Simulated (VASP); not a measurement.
Input of a VASP 6.6.1 run:

File INCAR:

```
ALGO = Normal
EDIFF = 1E-8
ENCUT = 520
ISIF = 2
ISMEAR = 0
KPAR = 4
LASPH = True
LCALCEPS = True
LCHARG = False
LMIXTAU = True
LREAL = False
LWAVE = False
METAGGA = R2SCAN
NELM = 80
PREC = Accurate
SIGMA = 0.01
```

KPOINTS

```
k-points
0
Gamma
  4 4 6
```

File POSCAR:

```
SnO2
1.0
    4.8081794617      0.0000000000      0.0000000000
    0.0000000000      4.8081794617      0.0000000000
    0.0000000000      0.0000000000      3.2320810738
Sn O
2 4
Direct
    0.0000000000      0.0000000000      0.0000000000
    0.5000000000      0.5000000000      0.5000000000
    0.3066342608      0.3066342608      0.0000000000
    0.1933657392      0.8066342608      0.5000000000
    0.8066342608      0.1933657392      0.5000000000
    0.6933657392      0.6933657392      0.0000000000
```

Potentials or basis: VASP PAW PBE potentials, release 64 (Sn_d, O).

Run with:

```sh
$ cat potpaw_PBE.64/Sn_d/POTCAR potpaw_PBE.64/O/POTCAR > POTCAR
$ mpirun -np 4 vasp_std > vasp.out
```

Task: Estimate the electronic dielectric tensor (diagonal).

Result: 4.00, 4.00, 4.34.

Task: What does it give for the Born charges (mean of the diagonal)?

Result: Sn +4.22; O -2.11 e.

Task: What does it give for the band gap on the k mesh?

Result: 1.45 eV.

Born effective charge tensors (e):
atom 1, Sn
```
4.10 0.44 0.00
0.44 4.10 0.00
0.00 0.00 4.47
```
atom 2, Sn
```
 4.10 -0.44  0.00
-0.44  4.10  0.00
 0.00  0.00  4.47
```
atom 3, O
```
-2.05 -0.69  0.00
-0.69 -2.05  0.00
 0.00  0.00 -2.23
```
atom 4, O
```
-2.05  0.69  0.00
 0.69 -2.05  0.00
 0.00  0.00 -2.23
```
atom 5, O
```
-2.05  0.69  0.00
 0.69 -2.05  0.00
 0.00  0.00 -2.23
```
atom 6, O
```
-2.05 -0.69  0.00
-0.69 -2.05  0.00
 0.00  0.00 -2.23
```

Caveat: the cell differs from its parent crystal (strain +1.0%); the structure was generated, so it needn't be the stable form of SnO2; spin-orbit coupling is left out, which moves the levels of the heavy elements.

The VASP run behind this (6 atoms in its input) took 32 min of wall time on 4 MPI ranks of virtual AMD Turin. The host was shared with other jobs, which can slow a run.

Follow-up:

There is a warning in the output of the VASP run above:

```
One or more components of EFIELD_PEAD are too large for comfort. In
all probability, you are too near to the onset of Zener tunneling.
Possible SOLUTIONS:
) Choose a smaller electric field.
) Use a less dense grid of k-points.
```

The finite field is too strong for this gap and k mesh. Near the onset of Zener tunnelling the polarised state is no longer stable, and the response needn't be linear. A weaker field also needs a tight EDIFF, as the signal shrinks with it.

So the calculation was run again with this line in the INCAR, all else as before:

```
EFIELD_PEAD = 0.002 0.002 0.002
```

The warning no longer appears.

|  | first run | second run |
| --- | --- | --- |
| electronic dielectric constant, mean of the diagonal | 4.12 | 4.09 |
| largest Born charge in size, mean of the diagonal (e) | 4.22 | 4.22 |

Here the values hardly move, which could only be known by checking.

Both runs used VASP 6.6.1, the later one in a build with local bug fixes. The second took 18 min on one core of an Intel Xeon 6975P-C, on a shared host.
